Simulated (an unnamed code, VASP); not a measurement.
# TiO2 (Anatase): VASP beside the unnamed code

One calculation is typed for both programs; each brings its own data sets. How far apart do they land? The cell is taken from a series of runs on this material, whose earlier steps may have relaxed, scaled, displaced or heated it; both programs get it as it stands.

Calculated with the unnamed code; plane waves, with VASP 6.6.1 beside it; LDA.

## 1. The structure

Symmetry: I4_1/amd, No. 141, tetragonal system. The conventional cell has a = 3.784 Å, b = 3.784 Å, c = 9.515 Å, α = 90.00°, β = 90.00°, γ = 90.00°. Ti has 6 O at 1.93 to 1.98 Å nearest. Nearest to O lie 3 Ti at 1.93 to 1.98 Å. Farther neighbours and most contacts between anions are not listed.

## 2. VASP: G0W0 gap, LDA

Quasiparticle shifts depend on high empty states and on the cores, so they are the hardest test of two PAW sets.

Lines of VASP's logs that name or quote its potential files are left out.

The run reads the wave functions of an earlier VASP run, which isn't shown here.

The input, INCAR:

```
SYSTEM = TiO2
PREC = Accurate
ENCUT = 440
ISMEAR = 0
SIGMA = 0.01
LREAL = .FALSE.
GGA = CA
NBANDS = 576
LASPH = .TRUE.
ALGO = EVGW0
NELMGW = 1
ENCUTGW = 230
NOMEGA = 64
PRECFOCK = Fast
NBANDSGW = 32
LWAVE = .FALSE.
LCHARG = .FALSE.
```

The input, POSCAR:

```
TiO2
1.0
   -1.8921000000      1.8921000000      4.7573000000
    1.8921000000     -1.8921000000      4.7573000000
    1.8921000000      1.8921000000     -4.7573000000
Ti O
2 4
Direct
    0.0000000000      0.0000000000      0.0000000000
    0.7500000000      0.2500000000      0.5000000000
    0.2081000000      0.2081000000      0.0000000000
    0.9581000000      0.4581000000      0.5000000000
    0.5419000000      0.0419000000      0.5000000000
    0.7919000000      0.7919000000      0.0000000000
```

The input, KPOINTS:

```
Automatic mesh
0
Gamma
6 6 6
0 0 0
```

PAW data sets: Ti_sv_GW and O_GW (LDA family, release 64).

Command:

```
$ mpirun -np 16 vasp_std
```

Numbers of over 12 decimals in the logs are rounded to 6 here.

The program printed:

```text
[banner, memory and clock lines left out]
running   16 mpi-ranks, on    1 nodes
 distrk:  each k-point on   16 cores,    1 groups
 distr:  one band on    1 cores,   16 groups

 POSCAR found type information on POSCAR TiO
 POSCAR found :  2 types and       6 ions
|                                                                             |
|           W    W    AA    RRRRR   N    N  II  N    N   GGGG   !!!           |
|           W    W   A  A   R    R  NN   N  II  NN   N  G    G  !!!           |
|           W    W  A    A  R    R  N N  N  II  N N  N  G       !!!           |
|           W WW W  AAAAAA  RRRRR   N  N N  II  N  N N  G  GGG   !            |
|           WW  WW  A    A  R   R   N   NN  II  N   NN  G    G                |
|           W    W  A    A  R    R  N    N  II  N    N   GGGG   !!!           |
|                                                                             |
|     For optimal performance we recommend to set                             |
|       NCORE = 2 up to number-of-cores-per-socket                            |
|     NCORE specifies how many cores store one orbital (NPAR=cpu/NCORE).      |
|     This setting can greatly improve the performance of VASP for DFT.       |
|     The default, NCORE=1 might be grossly inefficient on modern             |
|     multi-core architectures or massively parallel machines. Do your [...]  |
|     Unfortunately you need to use the default for GW and RPA                |
|     calculations (for HF NCORE is supported but not extensively tested      |
|     yet).                                                                   |
|                                                                             |

|                                                                             |
|           W    W    AA    RRRRR   N    N  II  N    N   GGGG   !!!           |
|           W    W   A  A   R    R  NN   N  II  NN   N  G    G  !!!           |
|           W    W  A    A  R    R  N N  N  II  N N  N  G       !!!           |
|           W WW W  AAAAAA  RRRRR   N  N N  II  N  N N  G  GGG   !            |
|           WW  WW  A    A  R   R   N   NN  II  N   NN  G    G                |
|           W    W  A    A  R    R  N    N  II  N    N   GGGG   !!!           |
|                                                                             |
|     The default for ENCUTGWSOFT is different in this version of VASP.       |
|     please manually set ENCUTGWSOFT =230 in the INCAR file.                 |
|                                                                             |

 LDA part: xc-table for (Slater(with rela. corr.)+CA(PZ))
 , standard interpolation
 found WAVECAR, reading the header
 POSCAR, INCAR and KPOINTS ok, starting setup
 FFT: planning ... GRIDC
 FFT: planning ... GRID_SOFT
 FFT: planning ... GRID
 reading WAVECAR
 the WAVECAR file was read successfully
 initial charge from wavefunction

 The Fermi energy was updated, please check that it is located mid-gap
 values below the HOMO (VB) or above the LUMO (CB) will cause erroneous energies
 E-fermi :   4.0135

 calculate exact exchange contribution
 the WAVEDER file was read successfully
energies w=
    0.000    0.000    0.908    0.000    1.813    0.000    2.714    0.000
    3.610    0.000    4.497    0.000    5.376    0.000    6.244    0.000
    7.101    0.000    7.947    0.000    8.781    0.000    9.604    0.000
   10.415    0.000   11.215    0.000   12.005    0.000   12.786    0.000
   13.559    0.000   14.325    0.000   15.085    0.000   15.841    0.000
   16.594    0.000   17.347    0.000   18.100    0.000   18.855    0.000
   19.615    0.000   20.381    0.000   21.155    0.000   21.940    0.000
   22.738    0.000   23.553    0.000   24.385    0.000   25.240    0.000
   26.120    0.000   27.029    0.000   27.971    0.000   28.952    0.000
   29.976    0.000   31.051    0.000   32.182    0.000   33.377    0.000
   34.647    0.000   36.001    0.000   37.455    0.000   39.021    0.000
   40.718    0.000   42.569    0.000   44.599    0.000   46.841    0.000
   49.335    0.000   52.132    0.000   55.295    0.000   58.907    0.000
   63.076    0.000   67.946    0.000   73.715    0.000   80.660    0.000
   89.182    0.000   99.883    0.000  113.713    0.000  132.261    0.000
  158.401    0.000  197.918    0.000  264.457    0.000  399.732    0.000
 responsefunction array rank=     560
 LDA part: xc-table for (Slater(with rela. corr.)+CA(PZ))
 , standard interpolation

 allocating   4 responsefunctions rank=   560
 shmem allocating  64 responsefunctions rank=   560
 response function shared by NCSHMEM nodes    1
 Doing            4  frequencies on each core in blocks of           64
NQ=   1    0.0000    0.0000    0.0000,
|.........|.........|.........|.........|.........|.........|.........|.........
 performed       6829000 updates of chi_q(r,r)
 total number of BLAS operations      17071.60 Gflops
NQ=   2    0.1667   -0.0000    0.0000,
|.........|.........|.........|.........|.........|.........|.........|.........
 performed      18155000 updates of chi_q(r,r)
 total number of BLAS operations      44382.06 Gflops
NQ=   3    0.3333    0.0000    0.0000,
|.........|.........|.........|.........|.........|.........|.........|.........
 performed      29481000 updates of chi_q(r,r)
 total number of BLAS operations      70902.39 Gflops
NQ=   4    0.5000    0.0000    0.0000,
|.........|.........|.........|.........|.........|.........|.........|.........
 performed      39185000 updates of chi_q(r,r)
 total number of BLAS operations      93540.93 Gflops
NQ=   5    0.1667    0.1667    0.0000,
|.........|.........|.........|.........|.........|.........|.........|.........
 performed      51396000 updates of chi_q(r,r)
 total number of BLAS operations     122238.61 Gflops
NQ=   6    0.3333    0.1667   -0.0000,
|.........|.........|.........|.........|.........|.........|.........|.........
 performed      65081000 updates of chi_q(r,r)
 total number of BLAS operations     153811.00 Gflops
NQ=   7    0.5000    0.1667    0.0000,
|.........|.........|.........|.........|.........|.........|.........|.........
 performed      78766000 updates of chi_q(r,r)
 total number of BLAS operations     185737.15 Gflops
NQ=   8   -0.3333    0.1667   -0.0000,
|.........|.........|.........|.........|.........|.........|.........|.........
 performed      92451000 updates of chi_q(r,r)
 total number of BLAS operations     217192.06 Gflops
NQ=   9   -0.1667    0.1667    0.0000,
|.........|.........|.........|.........|.........|.........|.........|.........
 performed     102118000 updates of chi_q(r,r)
 total number of BLAS operations     239494.71 Gflops
NQ=  10    0.3333    0.3333    0.0000,
|.........|.........|.........|.........|.........|.........|.........|.........
 performed     114329000 updates of chi_q(r,r)
 total number of BLAS operations     267560.54 Gflops
NQ=  11    0.5000    0.3333   -0.0000,
|.........|.........|.........|.........|.........|.........|.........|.........
 performed     128014000 updates of chi_q(r,r)
 total number of BLAS operations     299132.93 Gflops
NQ=  12   -0.3333    0.3333    0.0000,
|.........|.........|.........|.........|.........|.........|.........|.........
 performed     137681000 updates of chi_q(r,r)
 total number of BLAS operations     321352.60 Gflops
NQ=  13    0.5000    0.5000    0.0000,
|.........|.........|.........|.........|.........|.........|.........|.........
 performed     145542000 updates of chi_q(r,r)
 total number of BLAS operations     339018.40 Gflops
NQ=  14    0.1667    0.1667    0.1667,
|.........|.........|.........|.........|.........|.........|.........|.........
 performed     157753000 updates of chi_q(r,r)
 total number of BLAS operations     367084.23 Gflops
NQ=  15    0.3333    0.1667    0.1667,
|.........|.........|.........|.........|.........|.........|.........|.........
 performed     169964000 updates of chi_q(r,r)
 total number of BLAS operations     395150.06 Gflops
NQ=  16   -0.1667    0.1667    0.1667,
|.........|.........|.........|.........|.........|.........|.........|.........
 performed     179594000 updates of chi_q(r,r)
 total number of BLAS operations     417037.91 Gflops
NQ=  17    0.3333    0.3333    0.1667,
|.........|.........|.........|.........|.........|.........|.........|.........
 performed     188782000 updates of chi_q(r,r)
 total number of BLAS operations     438472.50 Gflops
NQ=  18   -0.3333    0.3333    0.1667,
|.........|.........|.........|.........|.........|.........|.........|.........
 performed     200108000 updates of chi_q(r,r)
 total number of BLAS operations     464602.11 Gflops
NQ=  19   -0.1667    0.3333    0.1667,
|.........|.........|.........|.........|.........|.........|.........|.........
 performed     211360000 updates of chi_q(r,r)
 total number of BLAS operations     490755.36 Gflops
NQ=  20    0.5000    0.5000    0.1667,
|.........|.........|.........|.........|.........|.........|.........|.........
 performed     221027000 updates of chi_q(r,r)
 total number of BLAS operations     513475.26 Gflops
NQ=  21   -0.3333    0.5000    0.1667,
|.........|.........|.........|.........|.........|.........|.........|.........
 performed     234712000 updates of chi_q(r,r)
 total number of BLAS operations     545995.36 Gflops
NQ=  22   -0.1667    0.5000    0.1667,
|.........|.........|.........|.........|.........|.........|.........|.........
 performed     245964000 updates of chi_q(r,r)
 total number of BLAS operations     572148.61 Gflops
NQ=  23   -0.3333   -0.3333    0.1667,
|.........|.........|.........|.........|.........|.........|.........|.........
 performed     258175000 updates of chi_q(r,r)
 total number of BLAS operations     601058.48 Gflops
NQ=  24   -0.1667   -0.3333    0.1667,
|.........|.........|.........|.........|.........|.........|.........|.........
 performed     269427000 updates of chi_q(r,r)
 total number of BLAS operations     627699.20 Gflops
NQ=  25   -0.1667   -0.1667    0.1667,
|.........|.........|.........|.........|.........|.........|.........|.........
 performed     277288000 updates of chi_q(r,r)
 total number of BLAS operations     646862.03 Gflops
NQ=  26   -0.3333    0.3333    0.3333,
|.........|.........|.........|.........|.........|.........|.........|.........
 performed     286918000 updates of chi_q(r,r)
 total number of BLAS operations     668749.88 Gflops
NQ=  27    0.5000    0.5000    0.3333,
|.........|.........|.........|.........|.........|.........|.........|.........
 performed     296585000 updates of chi_q(r,r)
 total number of BLAS operations     691637.77 Gflops
NQ=  28   -0.3333    0.5000    0.3333,
|.........|.........|.........|.........|.........|.........|.........|.........
 performed     307837000 updates of chi_q(r,r)
 total number of BLAS operations     717694.07 Gflops
NQ=  29   -0.3333   -0.3333    0.3333,
|.........|.........|.........|.........|.........|.........|.........|.........
 performed     315698000 updates of chi_q(r,r)
 total number of BLAS operations     736580.18 Gflops
NQ=  30    0.5000    0.5000    0.5000,
|.........|.........|.........|.........|.........|.........|.........|.........
 performed     322527000 updates of chi_q(r,r)
 total number of BLAS operations     752511.00 Gflops
 resolving degeneracies of screened two electron integrals

 calculate QP shifts <psi_nk| G(iteration)W_0 |psi_nk>: iteration 1
 entering main loop
```

Parts of OUTCAR (step 2):

```text
ion  position               nearest neighbor table
   1  0.000  0.000  0.000-   5 1.93   4 1.93   5 1.93   4 1.93   3 1.98   6 1.98
   2  0.750  0.250  0.500-   6 1.93   3 1.93   6 1.93   3 1.93   4 1.98   5 1.98
   3  0.208  0.208  0.000-   2 1.93   2 1.93   1 1.98
   4  0.958  0.458  0.500-   1 1.93   1 1.93   2 1.98
   5  0.542  0.042  0.500-   1 1.93   1 1.93   2 1.98
   6  0.792  0.792  0.000-   2 1.93   2 1.93   1 1.98

  LATTYP: Found a body centered tetragonal cell.
 ALAT       =     3.7842000000
 C/A-ratio  =     2.5142962846

 Subroutine GETGRP returns: Found 16 space group operations
 (whereof  8 operations were pure point group operations)

The static configuration has the point symmetry D_2d.
 The point group associated with its full space group is D_4h.

 Found     30 irreducible k-points:

   k-points           NKPTS =     30   k-points in BZ     NKDIM =    216   number of bands    NBANDS=    576

   dimension x,y,z NGX =    40 NGY =   40 NGZ =   40
   dimension x,y,z NGXF=    80 NGYF=   80 NGZF=   80

   ENCUT  =  440.0 eV  32.34 Ry    5.69 a.u.   9.34  9.34  9.34*2*pi/ulx,y,z

   NELECT =      48.0000    total number of electrons

  energy-cutoff  :      440.00
  volume of cell :       68.13
      direct lattice vectors                 reciprocal lattice vectors
    -1.892100000  1.892100000  4.757300000     0.000000000  0.264256646  0.105101633
     1.892100000 -1.892100000  4.757300000     0.264256646  0.000000000  0.105101633
     1.892100000  1.892100000 -4.757300000     0.264256646  0.264256646  0.000000000

 k-points in reciprocal lattice and weights: Automatic mesh
   0.00000000  0.00000000  0.00000000       0.005
   0.16666667 -0.00000000  0.00000000       0.037
   0.33333333  0.00000000  0.00000000       0.037
   0.50000000  0.00000000  0.00000000       0.019
   0.16666667  0.16666667  0.00000000       0.037
   0.33333333  0.16666667 -0.00000000       0.074
   0.50000000  0.16666667  0.00000000       0.074
  -0.33333333  0.16666667 -0.00000000       0.074
  -0.16666667  0.16666667  0.00000000       0.019
[...]
-0.33333333 -0.33333333  0.33333333       0.009
   0.50000000  0.50000000  0.50000000       0.005

 E-fermi :   4.0135

 QP shifts <psi_nk| G(iteration)W_0 |psi_nk>: iteration 1
 for sc-GW calculations column KS-energies equals QP-energies in previous step
 and V_xc(KS)=  KS-energies - (<T + V_ion + V_H > + <T+V_H+V_ion>^1  + <V_x>^1)
 k-point   1 :       0.0000    0.0000    0.0000
  band No.  KS-energies  QP-energies   sigma(KS)   V_xc(KS)     V^pw_x(r,r')   Z            occupation Imag(sigma)
    ...
     21       2.2541       1.9103     -21.0555     -20.5745     -24.8373       0.7149       2.0000       0.2654
     22       2.2541       1.9103     -21.0555     -20.5745     -24.8373       0.7149       2.0000       0.2654
     23       2.5460       2.1576     -19.9217     -19.3638     -24.1165       0.6962       2.0000       0.3104
     24       2.5460       2.1576     -19.9217     -19.3638     -24.1165       0.6962       2.0000       0.3104
     25       5.0378       6.3699     -17.2978     -19.1309     -11.0843       0.7267       0.0000      -0.2959
     26       5.8107       7.2190     -18.2219     -20.2201     -11.2003       0.7048       0.0000      -0.3682
     27       6.9594       8.2237     -18.9249     -20.7799     -12.0123       0.6816       0.0000      -0.4170
     28       6.9594       8.2237     -18.9249     -20.7799     -12.0123       0.6816       0.0000      -0.4170
    ...

 k-point   2 :       0.1667   -0.0000    0.0000
  band No.  KS-energies  QP-energies   sigma(KS)   V_xc(KS)     V^pw_x(r,r')   Z            occupation Imag(sigma)
    ...
     21       1.9922       1.6679     -19.6530     -19.1899     -23.4659       0.7003       2.0000       0.3102
     22       2.2479       1.8523     -20.2481     -19.6860     -24.3815       0.7036       2.0000       0.3047
     23       2.2867       1.9506     -20.9041     -20.4335     -24.6361       0.7143       2.0000       0.2645
     24       2.5579       2.1528     -20.2688     -19.6937     -24.4116       0.7045       2.0000       0.2952
     25       5.6240       6.8776     -18.0469     -19.8092     -12.0708       0.7114       0.0000      -0.3069
     26       5.9239       7.3109     -18.2333     -20.2078     -11.2462       0.7024       0.0000      -0.3722
     27       6.4376       7.7990     -18.7389     -20.7010     -11.9006       0.6938       0.0000      -0.3780
     28       6.6718       8.0129     -18.9558     -20.9200     -12.0418       0.6828       0.0000      -0.3975
    ...

 k-point   3 :       0.3333    0.0000    0.0000
  band No.  KS-energies  QP-energies   sigma(KS)   V_xc(KS)     V^pw_x(r,r')   Z            occupation Imag(sigma)
    ...
     21       1.3209       1.0110     -18.8199     -18.3735     -22.7123       0.6941       2.0000       0.3672
     22       2.1396       1.7207     -19.3427     -18.7385     -23.6714       0.6934       2.0000       0.3414
     23       2.2066       1.8231     -21.2765     -20.7423     -25.1760       0.7179       2.0000       0.2634
     24       2.4352       2.0220     -20.5651     -19.9835     -24.6774       0.7103       2.0000       0.2867
     25       6.0487       7.4060     -18.1642     -20.1011     -11.2231       0.7008       0.0000      -0.3768
     26       6.3705       7.7465     -18.7902     -20.7691     -11.9894       0.6954       0.0000      -0.3766
     27       6.5202       7.7884     -18.8318     -20.6809     -12.1776       0.6858       0.0000      -0.3856
     28       6.5916       7.9552     -18.9251     -20.9209     -11.8811       0.6832       0.0000      -0.4040
    ...

 k-point   4 :       0.5000    0.0000    0.0000
  band No.  KS-energies  QP-energies   sigma(KS)   V_xc(KS)     V^pw_x(r,r')   Z            occupation Imag(sigma)
    ...
     21       1.0254       0.5961     -19.1745     -18.5580     -23.5697       0.6964       2.0000       0.3847
     22       2.0457       1.6151     -19.1127     -18.4911     -23.4900       0.6928       2.0000       0.3523
     23       2.1818       1.7782     -21.3319     -20.7688     -25.3129       0.7166       2.0000       0.2657
     24       2.3869       1.9665     -20.5276     -19.9334     -24.7253       0.7076       2.0000       0.2937
     25       6.1941       7.5541     -18.2378     -20.1855     -11.1783       0.6982       0.0000      -0.3910
     26       6.5172       7.8048     -18.5507     -20.4215     -11.7067       0.6883       0.0000      -0.3950
     27       6.5487       7.8987     -18.8261     -20.7825     -12.0543       0.6900       0.0000      -0.3831
     28       6.6521       8.0262     -19.1371     -21.1637     -11.9154       0.6780       0.0000      -0.4180
    ...

[... 4 further parts left out ...]
```

## Rerun on a finer frequency grid

One setting of VASP's run of step 2 needs a second look, although the log doesn't warn of it: the frequency grid. With NOMEGA = 64 and the range left to VASP, the grid reaches 400 eV, and near 10 eV its points lie 0.81 eV apart. A coarse grid also brings a wide broadening, because the default CSHIFT goes as OMEGAMAX/NOMEGA, and that shifts the quasiparticle levels.

The rerun takes more frequencies, sets the end of the grid's dense part (OMEGAMAX), and fixes CSHIFT so that grid and broadening can be tested one at a time. After a fresh ground state and empty bands, the GW step runs with these changes:

```diff
-NOMEGA = 64
+NOMEGA = 384
+MAXMEM = 1400
+OMEGAMAX = 30
+CSHIFT = 0.2
```

MAXMEM only caps each rank's memory. The series that tests it:

| run | NOMEGA | OMEGAMAX (eV) | CSHIFT (eV) | spacing near 10 eV (eV) | gap (eV) |
| --- | --- | --- | --- | --- | --- |
| first run | 64 | default | default | 0.81 | 3.749 |
| the same again | 64 | default | default | 0.81 | 3.748 |
| test | 192 | 30 | 0.4 | 0.31 | 3.657 |
| test | 192 | 30 | 0.2 | 0.31 | 3.647 |
| rerun | 384 | 30 | 0.2 | 0.15 | 3.633 |

Doubling the grid from 192 to 384 points moves the gap by 14 meV. Halving the broadening from 0.4 to 0.2 eV moves it by 10 meV. That leaves about 0.03 eV of doubt from the frequency integration. The first run was on 16 MPI ranks of AMD EPYC 9R45 (Zen 5), shared host. The new runs used another build of VASP 6.6.1, on 32 MPI ranks of AMD EPYC (Zen 4) in a virtual machine, shared host.

The quasiparticle gap on this mesh is 3.63 eV, not 3.75 eV: the first grid put it 0.12 eV (3 %) too high. The smallest direct gap goes from 4.09 to 3.98 eV. Any other number that rests on VASP's first quasiparticle levels is still that of the coarse grid. Convergence in the bands, the response cutoff and the k mesh is a separate matter, which this test doesn't settle.

(Part 1 of 2 ends here.)

[Lines on the potential files, build, host, timing and source positions are cut from VASP's logs without a mark.]

[Logs are printed without paths, hosts, clocks, repeated set-up lines and the standing remarks that a program may print on its own settings, such as how far it seeks lower states.]

[Hosts, paths, dates, database ids (printed as entryN), source tags and the programs' standing remarks are cut or masked in the printed files.]
